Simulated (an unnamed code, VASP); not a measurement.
# CsSnI3 in two plane-wave programs, part 2 of 2

Aim: how closely do two programs agree when they are given the same cell, functional and k mesh? The cell is taken from a series of runs on this material, whose earlier steps may have relaxed, scaled, displaced or heated it; both programs get it as it stands.

VASP 6.6.1 and the unnamed code.

So far: The structure; VASP: G0W0 gap, PBEsol.

## (3) the unnamed code: G0W0 gap, PBEsol

Level of this step: the unnamed code beside VASP: G0W0 on Kohn-Sham DFT, plane waves, PBEsol (unnamed code).

The unnamed code runs on its PAW soft_1 files.

The same cell, functional and mesh now go to the unnamed code, which takes its cutoff from its data sets.

Contents of input.yaml:

```yaml
crystal:
  lattice:
    - [6.286228, 0.0, 0.0]
    - [0.0, 6.286228, 0.0]
    - [0.0, 0.0, 6.286228]
  atoms:
    - { symbol: Cs, position: [0.5, 0.5, 0.5] }
    - { symbol: Sn, position: [0.0, 0.0, 0.0] }
    - { symbol: I, position: [0.5, 0.0, 0.0] }
    - { symbol: I, position: [0.0, 0.0, 0.5] }
    - { symbol: I, position: [0.0, 0.5, 0.0] }
kpoints:
  mp_grid: { grid: [2, 2, 2] }
hamiltonian:
  xc: pbesol
  pseudopotentials: { kind: paw, paw: { folder: soft_1 }, xc_functional: pbe }
scf:
  occupations: { method: fixed }
gw:
  n_empty_bands: 564
  ecut_chi: 100
  qp_bands: [v2, c2]
  qp_kpoints: band_edges
  screening: { model: contour_deformation }
```

Started as:

```console
> dft run input.yaml --threads 3 --pin off --max-ram 92160MiB --backend cuda --events-out ev --progress --plain --runs-dir out --devices 1 --max-vram 13GiB
```

Numbers of over 12 decimals in the logs are rounded to 6 here.

Output:

```text
GPUs: using 1 of 1 available (devices: 1).
Engine: dft, x86_64-unknown-linux-gnu
Pseudopotentials: kind: paw
Pseudopotential: Cs, paw, valence charge 9, recommended cutoff 420 eV (normal), soft_1/Cs.paw
Pseudopotential: Sn, paw, valence charge 14, recommended cutoff 420 eV (normal), soft_1/Sn.paw
Pseudopotential: I, paw, valence charge 17, recommended cutoff 420 eV (normal), soft_1/I.paw
Functional definition: PBEsol
  exchange = pbesol_x
  correlation = pbesol_c
concurrent solve slots: 2 of 3 are kept, ahead of what memory takes: no pass of the eigensolver takes more rounds on 2
device memory: the entry about to start is reckoned to put 2.3 GiB on a device that reports 38.8 GiB free (of which the cap on the GPU budget leaves the run 13.0 GiB)
GPU FFT provider: cuFFT
GPU libraries: cuBLAS 13.8.2, cuFFT 12.4.0, cuSOLVER 12.3.4
Crystal: 5 atoms, lattice volume = 248.411 Å³
Basis set: ecut = 420 eV, 4945 PW (Γ)
Bands: 45, of which v1, the nominal top of the filled ones, is band 37 counted from 1 (36 counted from 0)
Symmetry: 48 space group operations
Space group: Pm-3m (ITA 221), of the structure as read, at distance tolerance 6.3e-5 Å
k-points: 4 of 8
Non-local potential: Cs, projectors of the file, l = 0: 3, l = 1: 2, l = 2: 2, l = 3: 2
Non-local potential: Sn, projectors of the file, l = 0: 2, l = 1: 2, l = 2: 2, l = 3: 1
Non-local potential: I, projectors of the file, l = 0: 2, l = 1: 2, l = 2: 2, l = 3: 1
PAW form: soft (Blöchl's): semilocal exchange-correlation on the pseudo side does not see the compensation charge
PAW frozen core: Cs, regenerated for the run's functional, and the local potential with it (the file was generated under x = pbe(κ = 0.804, μ = 0.219515), c = pbe(β = 0.066725))
PAW frozen core: Sn, regenerated for the run's functional, and the local potential with it (the file was generated under x = pbe(κ = 0.804, μ = 0.219515), c = pbe(β = 0.066725))
PAW frozen core: I, regenerated for the run's functional, and the local potential with it (the file was generated under x = pbe(κ = 0.804, μ = 0.219515), c = pbe(β = 0.066725))
PAW one-centre angular grid: Cs, 194 points (default); XC on 64 Gauss nodes
PAW one-centre angular grid: Sn, 590 points (default); XC on 64 Gauss nodes
PAW one-centre angular grid: I, 590 points (default); XC on 64 Gauss nodes
Initial density: superposition of atomic densities (chi_scale 0.1, normalization cell, long waves kept (reshape's long-wave potential 0.00 eV rms))
Initial wavefunctions: pseudopotential atomic-orbital guess
GPU buffer pool allocated for 91125 grid points (all kernels)
GPU transforms: local potential and band sums: pruned to the plane-wave sphere, on 45×45×45
Functional: x = pbesol(κ = 0.804, μ = 0.123457), c = pbesol(β = 0.046)
SCF iter   1: F=—  HF=-33837.883445 eV  |F-HF|=—  |Δ(HF+E_count)|=         —  Δρ=2.28e-2  dr2=2.81e0  ethr=3.10e-3  ⟨swp⟩=4.8  Hψ=602  notcnv=0  defer=21
preconditioner: auto → Resta (q_TF=auto, 2.230 Å⁻¹)  ε∞=3.1  [insulator: Δε(μ)=0.110 eV  Ē_g=9.096 eV  n_scr=32 (ndim 8)  ℏωp=13.3 eV  f_vac=0.090  ε∞_Penn≈3.1]
SCF iter   2: F=—  HF=-33836.908461 eV  |F-HF|=—  |Δ(HF+E_count)|=   9.75e-1  Δρ=9.54e-3  dr2=6.45e-1  ethr=3.10e-3  ⟨swp⟩=4.0  Hψ=334  notcnv=0  defer=21
SCF iter   3: F=—  HF=-33836.638920 eV  |F-HF|=—  |Δ(HF+E_count)|=   2.70e-1  Δρ=2.78e-3  dr2=6.47e-2  ethr=8.71e-4  ⟨swp⟩=3.0  Hψ=289  notcnv=0  defer=21
SCF iter   4: F=—  HF=-33836.615597 eV  |F-HF|=—  |Δ(HF+E_count)|=   2.33e-2  Δρ=1.19e-3  dr2=6.02e-3  ethr=8.74e-5  ⟨swp⟩=4.2  Hψ=340  notcnv=0  defer=22
SCF iter   5: F=—  HF=-33836.615103 eV  |F-HF|=—  |Δ(HF+E_count)|=   4.94e-4  Δρ=3.09e-4  dr2=3.68e-4  ethr=8.14e-6  ⟨swp⟩=2.5  Hψ=367  notcnv=0  defer=23
SCF iter   6: F=—  HF=-33836.615435 eV  |F-HF|=—  |Δ(HF+E_count)|=   3.32e-4  Δρ=1.04e-4  dr2=2.89e-5  ethr=4.98e-7  ⟨swp⟩=2.0  Hψ=261  notcnv=0  defer=22
SCF iter   7: F=—  HF=-33836.615452 eV  |F-HF|=—  |Δ(HF+E_count)|=   1.74e-5  Δρ=2.83e-5  dr2=2.09e-6  ethr=3.91e-8  ⟨swp⟩=2.0  Hψ=263  notcnv=0  defer=21
SCF iter   8: F=—  HF=-33836.615457 eV  |F-HF|=—  |Δ(HF+E_count)|=   4.75e-6  Δρ=7.21e-6  dr2=2.49e-7  ethr=2.83e-9  ⟨swp⟩=2.0  Hψ=316  notcnv=0  defer=23
SCF iter   9: F=-33836.615458 eV  HF=-33836.615458 eV  |F-HF|=5.38e-8  |Δ(HF+E_count)|=   2.88e-7  Δρ=2.44e-6  dr2=2.53e-8  ethr=1.35e-10  ⟨swp⟩=13.5  Hψ=886  notcnv=0
SCF 1 converged in 9 iterations: F = -33836.615458 eV  dr2 = 2.53e-8
  greatest PAW one-centre occupation: 0.999 electrons in one spin orbital (limit 2), on the I atom at site 2 (counted from 0), in its partial waves of l = 2
concurrent solve slots: 2 of 3 are kept, ahead of what memory takes: no pass of the eigensolver takes more rounds on 2
device memory: the entry about to start is reckoned to put 2.8 GiB on a device that reports 38.9 GiB free (of which the cap on the GPU budget leaves the run 13.0 GiB)
NSCF: frozen V_eff on 4 k-points
the band table was solved once the SCF had ended and its energy, with any forces and stress, was formed, with the checks that follow a solve (818 applications of the Hamiltonian). They found nothing against the state; the energy, forces and stress were not computed again (output.eigenvalues in the input reference)
concurrent solve slots: 2 of 3 are kept, ahead of what memory takes: no pass of the eigensolver takes more rounds on 2
device memory: the entry about to start is reckoned to put 3.9 GiB on a device that reports 42.3 GiB free (of which the cap on the GPU budget leaves the run 13.0 GiB)
NSCF: frozen V_eff on 4 k-points
G₀W₀ screening: q 1/4
[... further progress lines ...]
SCF converged after 9 iterations
Free energy (F): -33836.615458 eV
Harris-Foulkes:  -33836.615458 eV  (|F-HF|=5.38e-8)
Internal energy: -33836.615458 eV  (E = F + TS)
E sigma→0 (E₀):  -33836.615458 eV
Fermi energy:    4.634090 eV
--- Per-component energies (eV) ---
  E_band       = -1447.203055
  E_kinetic    = 787.524634
  E_local      = -9644.598461  (includes V_loc(G=0)·N_el)
  E_nonlocal   = 526.018141
  E_hartree    = 4375.421269
  E_xc         = -623.169457
  E_vxc        = -548.614876  (∫ρ·V_xc dr)
  E_paw        = -23384.148145  (= ΣΔE_a)
  E_vpaw       = -1318.358623  (= ΣTr[D̂ρ^β])
  E_aug_tail   = -0.007129  (compensation charges beyond the density's cutoff)
  E_ewald      = -5875.321721
  E_core_change = 1.665411  (= ΣΔE_core)
  E_smearing   = -0.000000  (= −TS)
  E_closure    = -0.000000  (closes the sum)
  Σ components = -33836.615458   (vs F -33836.615458, Δ=0.00e0)
--- Band table (eV) ---
  k-point 0: bands = [... 33 lower, 2.6503, 2.7872, 2.7872, 2.7872, 6.9621, 8.0115, 8.0115, 8.3038, ... 4 higher]
  k-point 1: bands = [... 33 lower, 2.4986, 2.6798, 2.6798, 3.2358, 5.7372, 8.4846, 8.6900, 8.8769, ... 4 higher]
  k-point 2: bands = [... 33 lower, 2.3513, 2.4178, 3.2056, 3.9403, 5.4209, 5.4209, 8.5723, 9.0142, ... 4 higher]
  k-point 3: bands = [... 33 lower, 3.2201, 3.2201, 3.2201, 4.6341, 4.9782, 4.9782, 4.9782, 7.8199, ... 4 higher]
--- G₀W₀: contour deformation, 8 samples at zero and on the imaginary axis and 1 off it, 8 q-points, 564 empty bands' worth ---
  eigenvalues of the whole cell's RPA ε∞ on this k-mesh (on a slab, of 1 + 4πα/V) = 268.3835, 268.3835, 268.3835; static W/v taken at q = 0 is 0.003726
  bands read: the sum over 601 bands ends inside a degenerate multiplet in 2 slots, whose members it reads at an even weight; the widest, k=0: bands 601 to 602 (counted from 1) at 1/2 each
  gw.qp_kpoints: band_edges: 4 of 4 stored k-points solved, in 1 pass; an edge of the gap read off the rows below is read off those points alone
    ik  band        ε_KS         Σx   Σc(E_QP)       V_xc       Z   E_QP_lin       E_QP  E_QP is
     0    36      2.7872   -17.0297     2.3693   -14.0401  0.7113     2.1427     2.1669  root
     0    37      2.7872   -17.0297     2.3693   -14.0401  0.7113     2.1427     2.1669  root
     0    38      6.9621    -3.5560    -3.6173    -7.2059  0.7823     6.9948     6.9947  root
     0    39      8.0115    -3.2053    -3.5868    -6.8714  0.7796     8.0909     8.0906  root
     1    36      2.6798   -16.7931     2.4352   -13.7151  0.7096     2.0085     2.0370  root
     1    37      3.2358   -17.2816     1.7602   -15.0711  0.7199     2.7742     2.7855  root
     1    38      5.7372    -8.0167    -3.9614   -12.1981  0.7300     5.9595     5.9573  root
     1    39      8.4846    -4.8695    -3.7724    -8.8040  0.7731     8.6478     8.6467  root
     2    36      3.2056   -17.3975     2.3372   -14.4229  0.7178     2.5424     2.5681  root
     2    37      3.9403   -17.0638     1.3537   -15.3187  0.7303     3.5418     3.5490  root
     2    38      5.4209    -8.1280    -3.8435   -12.1827  0.7345     5.6339     5.6320  root
     2    39      5.4209    -8.1280    -3.8435   -12.1827  0.7345     5.6339     5.6320  root
     3    36      3.2201   -17.4484     2.3378   -14.4733  0.7179     2.5572     2.5828  root
     3    37      4.6341   -17.0578     1.0220   -15.6986  0.7360     4.2919     4.2968  root
     3    38      4.9782    -7.6327    -3.7980   -11.6482  0.7411     5.1976     5.1957  root
     3    39      4.9782    -7.6327    -3.7980   -11.6482  0.7411     5.1976     5.1957  root
```

Run time: 10 s. Hardware: 1 × NVIDIA H100 80GB HBM3 (shared by up to 6 runs) with 3 threads of AMD EPYC 7R13 (Zen 3), shared host; peak memory 1.6 GiB.

## (4) Differences

Known differences besides the potentials themselves: fixed occupations in the unnamed code, narrow Gaussian smearing in VASP; the data sets hold 74 valence electrons in the unnamed code (on its PAW soft_1 files) and 44 in VASP; the cutoff is 420 eV in the unnamed code and 300 eV in VASP; the unnamed code makes its cores anew for this functional, VASP keeps those of its PBE data sets; VASP leaves aspherical gradient terms in its spheres out (LASPH is not set), the unnamed code keeps them; the unnamed code integrates over frequency by contour deformation, VASP on a grid of NOMEGA points; the unnamed code's G0W0 levels solve the quasiparticle equation, VASP's are linearised. Total energies have different zeros and are not compared.

The two programs side by side:

```
                   quantity  unnamed  VASP  difference
  G0W0 gap on the mesh (eV)    0.90  0.95       -0.06
Kohn-Sham gap under it (eV)    0.34  0.33       +0.01
```

VASP's log warns that its frequency grid doesn't suit quasiparticle energies on this mesh.

## (5) Outcome

```yaml
difference_in_g0w0_gap_on_the_mesh_g0w0_gap_pbesol: -0.056 eV
```

What this shows: The difference in G0W0 gap on the mesh is -0.056 eV (G0W0 gap, PBEsol). The data sets hold unlike numbers of valence electrons (74 in the unnamed code and 44 in VASP), so part of the differences may come from the potentials. How closely two codes agree says nothing of how well the functional describes the real material.

## Correction: the frequency grid was too coarse

The main run discussed here is from an earlier part, so its input isn't shown above.

The log of VASP's G0W0 run flags a fault:

```text
 -----------------------------------------------------------------------------
|                                                                             |
|           W    W    AA    RRRRR   N    N  II  N    N   GGGG   !!!           |
|           W    W   A  A   R    R  NN   N  II  NN   N  G    G  !!!           |
|           W    W  A    A  R    R  N N  N  II  N N  N  G       !!!           |
|           W WW W  AAAAAA  RRRRR   N  N N  II  N  N N  G  GGG   !            |
|           WW  WW  A    A  R   R   N   NN  II  N   NN  G    G                |
|           W    W  A    A  R    R  N    N  II  N    N   GGGG   !!!           |
|                                                                             |
|     Automatic setting of frequency mesh for GW failed. Frequency mesh       |
|     properly not suitable for determining QP energies. Consider             |
|     increasing number of kpoints.                                           |
|                                                                             |
 -----------------------------------------------------------------------------
```

The input set NOMEGA = 64 and nothing else about the grid, which reaches 200 eV with a spacing of 0.42 eV near 10 eV. Its first step, 0.25 eV, is too large beside a starting gap of 0.33 eV. The warning suggests more k points, but the grid itself can be refined on the same mesh. A coarse grid also brings a wide broadening, because the default CSHIFT goes as OMEGAMAX/NOMEGA, and that shifts the quasiparticle levels.

The rerun takes more frequencies, sets the end of the grid's dense part (OMEGAMAX), and fixes CSHIFT so that grid and broadening can be tested one at a time. After a fresh ground state and empty bands, the GW step runs with these changes:

```diff
-NBANDS = 586
+NBANDS = 588
-NOMEGA = 64
+NOMEGA = 384
+MAXMEM = 1400
+OMEGAMAX = 30
+CSHIFT = 0.2
```

MAXMEM only caps each rank's memory. NBANDS is rounded up to a multiple of the ranks. Started by `mpirun -np 14 vasp_std`, it gives these band edges in OUTCAR:

```text
 k-point   4 :       0.5000    0.5000    0.5000
  band No.  KS-energies  QP-energies   sigma(KS)   V_xc(KS)     V^pw_x(r,r')   Z            occupation Imag(sigma)
    ...
     22       2.2566       1.9121     -12.2278     -11.7587     -13.1360       0.7342       2.0000       0.0352
     23       2.5913       2.8278      -9.2754      -9.5972      -5.5881       0.7349       0.0000      -0.0584
```

All runs of the test:

| run | NOMEGA | OMEGAMAX (eV) | CSHIFT (eV) | spacing near 10 eV (eV) | grid warning | gap (eV) |
| --- | --- | --- | --- | --- | --- | --- |
| first run | 64 | default | default | 0.42 | yes | 0.955 |
| the same again | 64 | default | default | 0.42 | yes | 0.955 |
| test | 192 | 30 | 0.4 | 0.12 | no | 0.952 |
| test | 192 | 30 | 0.2 | 0.12 | no | 0.924 |
| rerun | 384 | 30 | 0.2 | 0.13 | no | 0.916 |
| test | 384 | 30 | 0.1 | 0.13 | no | 0.914 |

Doubling the grid from 192 to 384 points moves the gap by 8 meV, and the warning is gone. By the logs the larger grid is no finer near 10 eV, so it doesn't test the spacing there. Halving the broadening from 0.4 to 0.2 eV moves it by 28 meV, and halving it again by 1 meV. Apart from that spacing, the rerun is converged in the frequency integration to about 0.02 eV. Differences are taken before rounding. The first run was on 1 × NVIDIA H100 80GB HBM3 (shared with other runs) with 1 MPI rank × 3 threads of AMD EPYC 7R13 (Zen 3), shared host. The new runs used another build of VASP 6.6.1, on 14 MPI ranks of AMD EPYC (Zen 4) in a virtual machine, shared host.

The quasiparticle gap on this mesh is 0.92 eV, not 0.96 eV: the first grid put it 0.04 eV (4 %) too high. The GW correction to the starting gap is +0.58 eV in place of +0.62 eV. Anything else that rests on VASP's first quasiparticle levels still carries the first grid's error. The reruns keep the bands, response cutoff and k mesh of the first, so they say nothing about convergence in those.

Beside the unnamed code, whose run is unchanged:

| quantity (eV) | unnamed code | VASP, first | VASP, rerun | difference, first | difference, rerun |
| --- | --- | --- | --- | --- | --- |
| G0W0 gap | 0.90 | 0.96 | 0.92 | -0.06 | -0.02 |

The two programs' G0W0 gaps were 0.06 eV apart, and now are 0.02 eV apart. Most of the first difference came from VASP's frequency grid.

[Lines on the potential files, build, host, timing and source positions are cut from VASP's logs without a mark.]

[Logs are printed without paths, hosts, clocks, repeated set-up lines and the standing remarks that a program may print on its own settings, such as how far it seeks lower states.]

[Hosts, paths, dates, database ids (printed as entryN), source tags and the programs' standing remarks are cut or masked in the printed files.]
